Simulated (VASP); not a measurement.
# Be2Al5 (P4/mmm) in VASP: settings compared

Aim: see how the results for Be2Al5 move with the level of theory and the settings. Levels: RPBE, revPBE, BLYP. Tasks: relaxation of cell and atoms.

All numbers are computed with VASP 6.6.1; they aren't measurements. Logs are shortened: lines on timing, memory, paths and dates and some standing lists are left out, and cuts for length are marked.

## 1. Starting point

The structure is tetragonal, space group P4/mmm (No. 123). The conventional cell has a = 6.411 Å, b = 6.411 Å, c = 2.688 Å, α = 90.00°, β = 90.00°, γ = 90.00°. Be (site symmetry mmm) is surrounded by 8 Al at 2.66 Å and 2 Be at 2.69 Å. Al (site symmetry m2m) has 5 Al at 2.64 to 2.69 Å and 4 Be at 2.66 Å as nearest neighbours. Al (site symmetry 4/mmm) has 6 Al at 2.64 to 2.69 Å as nearest neighbours.

The cell was built by a generator and needn't be a form met in nature.

## 2. Relaxation of cell and atoms, RPBE

Contents of INCAR:

```
ALGO = Normal
EDIFF = 1E-6
EDIFFG = -0.02
ENCUT = 600
GGA = RP
IBRION = 2
ISIF = 3
ISMEAR = -1
LASPH = T
LCHARG = F
LREAL = F
LWAVE = F
NELM = 80
NSW = 60
PREC = Accurate
SIGMA = 0.05
```

Contents of KPOINTS:

```
k-points
0
Gamma
  3 3 7
```

Contents of POSCAR:

```
Be2Al5
1.0
    6.4105600000      0.0000000000      0.0000000000
    0.0000000000      6.4105600000      0.0000000000
    0.0000000000      0.0000000000      2.6880600000
Be Al
2 5
Direct
    0.5000000000      0.0000000000      0.0000000000
    0.0000000000      0.5000000000      0.0000000000
    0.7906600000      0.7906600000      0.5000000000
    0.2093400000      0.2093400000      0.5000000000
    0.2093400000      0.7906600000      0.5000000000
    0.7906600000      0.2093400000      0.5000000000
    0.5000000000      0.5000000000      0.5000000000
```

Potentials or basis: VASP PAW PBE potentials, release 64 (Be, Al).

On the command line:

```
$ cat potpaw_PBE.64/Be/POTCAR potpaw_PBE.64/Al/POTCAR > POTCAR
$ mpirun -np 1 vasp_std > vasp.out
```

OUTCAR:

```text
EDIFF = 1E-6
   EDIFFG = -0.02
   ENCUT = 600
   GGA = RP
   IBRION = 2
   ISIF = 3
   ISMEAR = -1
   LASPH = T
   LREAL = F
   NELM = 80
   NSW = 60
   PREC = Accurate

 ion  position               nearest neighbor table
   1  0.500  0.000  0.000-   3 2.66   4 2.66   5 2.66   6 2.66   3 2.66   4 2.66   5 2.66   6 2.66

   2  0.000  0.500  0.000-   3 2.66   4 2.66   5 2.66   6 2.66   3 2.66   4 2.66   5 2.66   6 2.66

   3  0.791  0.791  0.500-   7 2.64   2 2.66   1 2.66   1 2.66   2 2.66   6 2.68   5 2.68
   4  0.209  0.209  0.500-   7 2.64   2 2.66   1 2.66   1 2.66   2 2.66   6 2.68   5 2.68
   5  0.209  0.791  0.500-   7 2.64   2 2.66   1 2.66   1 2.66   2 2.66   4 2.68   3 2.68
   6  0.791  0.209  0.500-   7 2.64   2 2.66   1 2.66   1 2.66   2 2.66   4 2.68   3 2.68
   7  0.500  0.500  0.500-   3 2.64   4 2.64   5 2.64   6 2.64

  LATTYP: Found a simple tetragonal cell.
 ALAT       =     6.4105600000
 C/A-ratio  =     0.4193175011

  Lattice vectors:

 A1 = (   6.4105600000,   0.0000000000,   0.0000000000)
 A2 = (   0.0000000000,   6.4105600000,   0.0000000000)
 A3 = (   0.0000000000,   0.0000000000,   2.6880600000)

Analysis of symmetry for initial positions (statically):
=====================================================================
 Subroutine PRICEL returns:
 Original cell was already a primitive cell.

 Routine SETGRP: Setting up the symmetry group for a
 simple tetragonal supercell.

 Subroutine GETGRP returns: Found 16 space group operations
 (whereof 16 operations were pure point group operations)
 out of a pool of 16 trial point group operations.

The static configuration has the point symmetry D_4h.

Analysis of symmetry for dynamics (positions and initial velocities):
=====================================================================
 Subroutine PRICEL returns:
 Original cell was already a primitive cell.

 Routine SETGRP: Setting up the symmetry group for a
 simple tetragonal supercell.

 Subroutine GETGRP returns: Found 16 space group operations
 (whereof 16 operations were pure point group operations)
 out of a pool of 16 trial point group operations.

The dynamic configuration has the point symmetry D_4h.

 Subroutine INISYM returns: Found 16 space group operations
 (whereof 16 operations are pure point group operations),
 and found     1 'primitive' translations

----------------------------------------------------------------------------------------

                                     Primitive cell

  volume of cell :     110.4666

  direct lattice vectors                    reciprocal lattice vectors
     6.410560000  0.000000000  0.000000000     0.155992612  0.000000000  0.000000000
     0.000000000  6.410560000  0.000000000     0.000000000  0.155992612  0.000000000
     0.000000000  0.000000000  2.688060000     0.000000000  0.000000000  0.372015506

  length of vectors
     6.410560000  6.410560000  2.688060000     0.155992612  0.155992612  0.372015506

  position of ions in fractional coordinates (direct lattice)
     0.500000000  0.000000000  0.000000000
     0.000000000  0.500000000  0.000000000
     0.790660000  0.790660000  0.500000000
     0.209340000  0.209340000  0.500000000
     0.209340000  0.790660000  0.500000000
     0.790660000  0.209340000  0.500000000
     0.500000000  0.500000000  0.500000000

  ion indices of the primitive-cell ions
   primitive index   ion index
                 1           1
                 2           2
                 3           3
                 4           4
                 5           5
                 6           6
                 7           7

----------------------------------------------------------------------------------------

 KPOINTS: k-points

Automatic generation of k-mesh.
 Grid dimensions read from file:
 generate k-points for:    3    3    7

 Generating k-lattice:

  Cartesian coordinates                     Fractional coordinates (reciprocal lattice)
     0.051997537  0.000000000  0.000000000     0.333333333  0.000000000  0.000000000
     0.000000000  0.051997537  0.000000000     0.000000000  0.333333333  0.000000000
     0.000000000  0.000000000  0.053145072     0.000000000  0.000000000  0.142857143

  Length of vectors
     0.051997537  0.051997537  0.053145072

  Shift w.r.t. Gamma in fractional coordinates (k-lattice)
     0.000000000  0.000000000  0.000000000

 Subroutine IBZKPT returns following result:
 ===========================================

 Found     12 irreducible k-points:

 Following reciprocal coordinates:
            Coordinates               Weight
  0.000000  0.000000  0.000000      1.000000
  0.333333  0.000000  0.000000      4.000000
  0.333333  0.333333  0.000000      4.000000
  0.000000  0.000000  0.142857      2.000000
  0.333333  0.000000  0.142857      8.000000
  0.333333  0.333333  0.142857      8.000000
  0.000000  0.000000  0.285714      2.000000
  0.333333  0.000000  0.285714      8.000000
[... 58 lines left out ...]
 NGX is ok and might be reduce to    54
   NGX = 25   NGY = 25   NGZ = 11

--------------------------------------- Ionic step        1  -------------------------------------------

 number of electron      19.0000000 magnetization

 Free energy of the ion-electron system (eV)
  ---------------------------------------------------
  ext. energy  EPLUGINS =         0.00000000
  ---------------------------------------------------
  free energy    TOTEN  =       -21.78793981 eV

  energy without entropy =      -21.75210033  energy(sigma->0) =      -21.77002007

------------------------ aborting loop because EDIFF is reached ----------------------------------------

  FORCE on cell =-STRESS in cart. coord.  units (eV):
  Direction    XX          YY          ZZ          XY          YZ          ZX
  --------------------------------------------------------------------------------------
  -------------------------------------------------------------------------------------
  Total        0.8871515      0.8871515      1.6695316      0.0000000      0.0000000      0.0000000
  in kB       12.8670051     12.8670051     24.2144340      0.0000000      0.0000000      0.0000000
  external PRESSURE =      16.6494814 kB  Pullay stress =       0.0000000 kB

 VOLUME and BASIS-vectors are now :
 -----------------------------------------------------------------------------
  energy-cutoff  :      600.00
  volume of cell :      110.47
      direct lattice vectors                 reciprocal lattice vectors
     6.410560000  0.000000000  0.000000000     0.155992612  0.000000000  0.000000000
     0.000000000  6.410560000  0.000000000     0.000000000  0.155992612  0.000000000
     0.000000000  0.000000000  2.688060000     0.000000000  0.000000000  0.372015506
[... 247 lines left out ...]
 POSITION                                       TOTAL-FORCE (eV/Angst)
 -----------------------------------------------------------------------------------
      3.20392      0.00000      0.00000        -0.000000     -0.000000     -0.000000
      0.00000      3.20392      0.00000        -0.000000     -0.000000     -0.000000
      5.07211      5.07211      1.37810        -0.001461     -0.001461     -0.000000
      1.33572      1.33572      1.37810         0.001461      0.001461      0.000000
      1.33572      5.07211      1.37810         0.001461     -0.001461     -0.000000
      5.07211      1.33572      1.37810        -0.001461      0.001461      0.000000
      3.20392      3.20392      1.37810        -0.000000     -0.000000     -0.000000
 -----------------------------------------------------------------------------------
    total drift:                                0.000000     -0.000000      0.000000

  FREE ENERGIE OF THE ION-ELECTRON SYSTEM (eV)
  ---------------------------------------------------
  free  energy   TOTEN  =       -21.8128657171 eV

  energy  without entropy=      -21.7929611046  energy(sigma->0) =      -21.80291341

--------------------------------------- Ionic step        8  -------------------------------------------

 number of electron      19.0000000 magnetization

 Free energy of the ion-electron system (eV)
  ---------------------------------------------------
  ext. energy  EPLUGINS =         0.00000000
  ---------------------------------------------------
  free energy    TOTEN  =       -21.81317856 eV

  energy without entropy =      -21.79389052  energy(sigma->0) =      -21.80353454

 E-fermi :   6.4104     XC(G=0):  -9.7352

 val. band max:        6.3454758423   @ k =   0.0000   0.0000   0.4286
 cond. band min:       6.5731047190   @ k =   0.3333   0.0000   0.1429
 fundamental gap:      0.2276288768
 Fermi energy:         6.4103980973

 k-point     1 :       0.0000    0.0000    0.0000
  band No.  band energies     occupation
      1      -3.7552      2.00000
      2      -0.6900      2.00000
      3      -0.6900      2.00000
      4      -0.0065      2.00000
      5       0.0830      2.00000
      6       2.7396      2.00000
      7       2.7396      2.00000
      8       3.0429      2.00000
      9       4.1320      2.00000
     10       8.9249      0.00000
     11       8.9249      0.00000
     12      10.2819      0.00000
     13      10.8661      0.00000

 k-point     2 :       0.3333    0.0000    0.0000
  band No.  band energies     occupation
      1      -3.3728      2.00000
      2      -2.2350      2.00000
      3      -0.3351      2.00000
      4       0.3656      2.00000
      5       1.0000      2.00000
      6       1.3488      2.00000
      7       2.5075      2.00000
      8       5.4853      2.00000
      9       5.5062      2.00000
     10       6.2820      1.85755
     11       8.9932      0.00000
[... 182 lines left out ...]
 POSITION                                       TOTAL-FORCE (eV/Angst)
 -----------------------------------------------------------------------------------
      3.19648      6.39295      2.75202         0.000000      0.000000     -0.000000
      6.39295      3.19648      2.75202         0.000000      0.000000     -0.000000
      5.06038      5.06038      1.37601        -0.001687     -0.001687     -0.000000
      1.33257      1.33257      1.37601         0.001687      0.001687      0.000000
      1.33257      5.06038      1.37601         0.001687     -0.001687     -0.000000
      5.06038      1.33257      1.37601        -0.001687      0.001687      0.000000
      3.19648      3.19648      1.37601         0.000000      0.000000     -0.000000
 -----------------------------------------------------------------------------------
    total drift:                               -0.000000     -0.000000     -0.000000

  FREE ENERGIE OF THE ION-ELECTRON SYSTEM (eV)
  ---------------------------------------------------
  free  energy   TOTEN  =       -21.8131785600 eV

  energy  without entropy=      -21.7938905189  energy(sigma->0) =      -21.80353454

 reached required accuracy - stopping structural energy minimisation
```

Wall time 39 s (1 thread of Intel Xeon 6975P-C (Granite Rapids), shared host); peak memory 0.25 GiB.

Results:

| Quantity | Value |
| --- | --- |
| Free energy | -21.8132 eV |
| Relaxed volume | 16.07 Å³/atom |
| Relaxed cell | a = 6.393 Å, b = 6.393 Å, c = 2.752 Å, α = 90.00°, β = 90.00°, γ = 90.00° |
| Space group after relaxing (to 0.05 Å) | P4/mmm (No. 123) |
| Energy gained by relaxing | 3.6 meV/atom |
| Ionic steps | 8 |
| Pressure after relaxing | 0.1 GPa |

Forces on the atoms (eV/Å):
```
Be   0.000  0.000  0.000
Be   0.000  0.000  0.000
Al  -0.002 -0.002  0.000
Al   0.002  0.002  0.000
Al   0.002 -0.002  0.000
Al  -0.002  0.002  0.000
Al   0.000  0.000  0.000
```

Stress tensor (GPa, compression positive):
```
0.19 0.00 0.00
0.00 0.19 0.00
0.00 0.00 0.06
```

Step by step:
```tsv
step	energy change (eV)	largest force (eV/Å)	pressure (GPa)	volume (Å³)
1	0.0000	0.0455	1.66	110.47
2	-0.0154	0.0320	-0.13	113.11
3	-0.0155	0.0315	-0.19	113.20
4	-0.0193	0.0267	-0.26	113.19
5	-0.0248	0.0030	-0.29	113.17
6	-0.0249	0.0056	-0.28	113.17
7	-0.0249	0.0021	-0.29	113.17
8	-0.0252	0.0024	0.14	112.47
```

Final structure:
```yaml
crystal:
  lattice:
    - [6.39295, 0.00000, 0.00000]
    - [0.00000, 6.39295, 0.00000]
    - [0.00000, 0.00000, 2.75202]
  atoms:
    - { symbol: Be, position: [0.50000, 0.00000, 0.00000] }
    - { symbol: Be, position: [0.00000, 0.50000, 0.00000] }
    - { symbol: Al, position: [0.79156, 0.79156, 0.50000] }
    - { symbol: Al, position: [0.20844, 0.20844, 0.50000] }
    - { symbol: Al, position: [0.20844, 0.79156, 0.50000] }
    - { symbol: Al, position: [0.79156, 0.20844, 0.50000] }
    - { symbol: Al, position: [0.50000, 0.50000, 0.50000] }
```

Levels at points of the mesh, in eV from the Fermi level:
```csv
k point,band 6,band 7,band 8,band 9,band 10,band 11,band 12,band 13
"(0.00, 0.00, 0.00)",-3.67,-3.67,-3.37,-2.28,2.51,2.51,3.87,4.46
```

Caveat: the bands computed are all filled at some k points, so no gap is given; the PAW data sets were made with another functional, which shifts forces and pressure a little.

## 3. Relaxation of cell and atoms, revPBE

INCAR, as its differences from that of step 2:

```diff
@@ -4,3 +4,3 @@
 ENCUT = 600
-GGA = RP
+GGA = RE
 IBRION = 2
```

KPOINTS is that of step 2.

POSCAR is that of step 2.

Potentials or basis: VASP PAW PBE potentials, release 64 (Be, Al).

On the command line:

```
$ cat potpaw_PBE.64/Be/POTCAR potpaw_PBE.64/Al/POTCAR > POTCAR
$ mpirun -np 1 vasp_std > vasp.out
```

It took 44 s on 1 thread of Intel Xeon 6975P-C (Granite Rapids), shared host; peak memory 0.25 GiB.

Results (log left out):

```yaml
Free_energy: -22.1232 eV
Relaxed_volume: 16.04 Å³/atom
Relaxed_cell: a = 6.390 Å, b = 6.390 Å, c = 2.750 Å, α = 90.00°, β = 90.00°, γ = 90.00°
Space_group_after_relaxing_to_0.05_Å: P4/mmm (No. 123)
Energy_gained_by_relaxing: 3.1 meV/atom
Ionic_steps: 9
Pressure_after_relaxing: 0.0 GPa
Largest_force_after_relaxing: 0.004 eV/Å
```

Forces on the atoms (eV/Å):
```
Be   0.000  0.000  0.000
Be   0.000  0.000  0.000
Al  -0.003 -0.003  0.000
Al   0.003  0.003  0.000
Al   0.003 -0.003  0.000
Al  -0.003  0.003  0.000
Al   0.000  0.000  0.000
```

Stress tensor (GPa, compression positive):
```
 0.03  0.00  0.00
 0.00  0.03  0.00
 0.00  0.00 -0.09
```

Step by step:
| step | energy change (eV) | largest force (eV/Å) | pressure (GPa) | volume (Å³) |
| --- | --- | --- | --- | --- |
| 1 | 0.0000 | 0.0454 | 1.40 | 110.47 |
| 2 | -0.0115 | 0.0327 | -0.12 | 112.68 |
| 3 | -0.0115 | 0.0319 | -0.21 | 112.82 |
| 4 | -0.0155 | 0.0263 | -0.29 | 112.84 |
| 5 | -0.0208 | 0.0014 | -0.35 | 112.85 |
| 6 | -0.0209 | 0.0074 | -0.35 | 112.85 |
| 7 | -0.0209 | 0.0038 | -0.35 | 112.85 |
| 8 | -0.0213 | 0.0044 | 0.17 | 112.02 |
| 9 | -0.0215 | 0.0042 | -0.01 | 112.31 |

Final structure:
```
Be Al
1.0
     6.39015    0.00000    0.00000
     0.00000    6.39015    0.00000
     0.00000    0.00000    2.75040
Be Al
2 5
Cartesian
  3.1951 0.0000 0.0000
  0.0000 3.1951 0.0000
  5.0584 5.0584 1.3752
  1.3318 1.3318 1.3752
  1.3318 5.0584 1.3752
  5.0584 1.3318 1.3752
  3.1951 3.1951 1.3752
```

Levels at points of the mesh, in eV from the Fermi level:
```csv
k point,band 6,band 7,band 8,band 9,band 10,band 11,band 12,band 13
"(0.00, 0.00, 0.00)",-3.67,-3.67,-3.37,-2.28,2.51,2.51,3.88,4.46
```

Caveat: the bands computed are all filled at some k points, so no gap is given; the PAW data sets were made with another functional, which shifts forces and pressure a little.

## 4. Relaxation of cell and atoms, BLYP

INCAR, as its differences from that of step 3:

```diff
@@ -1 +1,5 @@
+AGGAC = 1.0
+AGGAX = 1.0
+ALDAC = 0.0
+ALDAX = 1.0
 ALGO = Normal
@@ -4,3 +8,3 @@
 ENCUT = 600
-GGA = RE
+GGA = B5
 IBRION = 2
```

KPOINTS is that of step 3.

POSCAR is that of step 3.

On the command line:

```
$ cat potpaw_PBE.64/Be/POTCAR potpaw_PBE.64/Al/POTCAR > POTCAR
$ mpirun -np 1 vasp_std > vasp.out
```

It took 88 s on 1 thread of Intel Xeon 6975P-C (Granite Rapids), shared host; peak memory 0.24 GiB.

It converged, with:

```yaml
Free_energy: -17.4038 eV
Relaxed_volume: 16.75 Å³/atom
Relaxed_cell: a = 6.629 Å, b = 6.629 Å, c = 2.669 Å, α = 90.00°, β = 90.00°, γ = 90.00°
Space_group_after_relaxing_to_0.05_Å: P4/mmm (No. 123)
Energy_gained_by_relaxing: 12.2 meV/atom
Ionic_steps: 6
Pressure_after_relaxing: 0.0 GPa
```

Stress tensor (GPa, compression positive):
```
 0.03  0.00  0.00
 0.00  0.03  0.00
 0.00  0.00 -0.12
```

The path:
| step | energy change (eV) | largest force (eV/Å) | pressure (GPa) | volume (Å³) |
| --- | --- | --- | --- | --- |
| 1 | 0.0000 | 0.0202 | 3.46 | 110.47 |
| 2 | -0.0620 | 0.0020 | 0.25 | 116.01 |
| 3 | -0.0623 | 0.0008 | -0.01 | 116.51 |
| 4 | -0.0642 | 0.0039 | -0.02 | 116.59 |
| 5 | -0.0722 | 0.0084 | -0.04 | 116.82 |
| 6 | -0.0851 | 0.0006 | -0.02 | 117.25 |

Final structure:
```
CELL_PARAMETERS angstrom
6.62872 0.00000 0.00000
0.00000 6.62872 0.00000
0.00000 0.00000 2.66850
ATOMIC_POSITIONS crystal
Be 0.50000 0.00000 0.00000
Be 0.00000 0.50000 0.00000
Al 0.79084 0.79084 0.50000
Al 0.20916 0.20916 0.50000
Al 0.20916 0.79084 0.50000
Al 0.79084 0.20916 0.50000
Al 0.50000 0.50000 0.50000
```

Levels at points of the mesh, in eV from the Fermi level:
```
           k point  band 7  band 8  band 9  band 10  band 11  band 12  band 13
(0.00, 0.00, 0.00)   -3.63   -3.63   -2.50     1.81     1.81     3.37     3.69
```

Caveat: the bands computed are all filled at some k points, so no gap is given; the PAW data sets were made with another functional, which shifts forces and pressure a little.

## 5. For comparison

An earlier run on the cell as given: functional PBE; potentials or basis VASP PAW PBE potentials, release 64 (Be, Al); cutoff 520 eV; k mesh 4 × 4 × 10; occupations fermi-dirac, width 0.05 eV; no spin polarisation.

- Pressure: 0.1 GPa
- Largest force: 0.056 eV/Å
- Band gap on the k mesh: none (metal or under the smearing width)

## 6. Summary

| task | level | cell | k mesh | cutoff (eV) | pressure (GPa) | relaxed volume (Å³/atom) |
| --- | --- | --- | --- | --- | --- | --- |
| relaxation of cell and atoms | RPBE | relaxed | 3 × 3 × 7 | 600 | 0.1 | 16.07 |
| relaxation of cell and atoms | revPBE | relaxed | 3 × 3 × 7 | 600 | 0.0 | 16.04 |
| relaxation of cell and atoms | BLYP | relaxed | 3 × 3 × 7 | 600 | 0.0 | 16.75 |
| single point | PBE | as given | 4 × 4 × 10 | 520 | 0.1 | - |

Alike in all rows: potentials or basis VASP PAW PBE potentials, release 64 (Be, Al); no spin polarisation; smearing fermi-dirac 0.05 eV.

Caveats: the bands computed are all filled at some k points, so no gap is given (some runs); the PAW data sets were made with another functional, which shifts forces and pressure a little (some runs).

Absolute energies hang on the potentials; compare differences alone.

Refining the calculation:

The output of some of the VASP runs behind these results holds a warning:

```
Your highest band is occupied at some k-points! Unless you are
performing a calculation for an insulator or semiconductor, without
unoccupied bands, you have included TOO FEW BANDS!! Please increase
the parameter NBANDS in file INCAR to ensure that the highest band
is unoccupied at all k-points. It is always recommended to include
a few unoccupied bands to accelerate the convergence of
molecular-dynamics runs (even for insulators or semiconductors),
since the presence of unoccupied bands improves wavefunction
prediction and helps to suppress 'band-crossings'.
```

With so few bands the highest one wasn't always empty. A run without an empty band can't tell whether further states should be occupied, and if they should, its results are off.

Each run in the table below was done again with the change shown and all else as before. The warning no longer appears. No other runs are compared here.

| run | change | quantity | first run | second run |
| --- | --- | --- | --- | --- |
| Be2Al5, BLYP, 3×3×7 mesh | NBANDS default → 19 | relaxed volume per atom (Å³) | 16.75 | 16.75 |
| Be2Al5, revPBE, 3×3×7 mesh | NBANDS default → 19 | energy per atom, σ → 0 (eV) | -3.1591 | -3.1591 |
| Be2Al5, RPBE, 3×3×7 mesh | NBANDS default → 19 | energy per atom, σ → 0 (eV) | -3.1148 | -3.1148 |

The values in the table hardly move, which could only be known by checking.

All runs used VASP 6.6.1, the later ones in a build with local bug fixes. The second runs took 60 s to 137 s each on one core of an Intel Xeon, on a shared host.
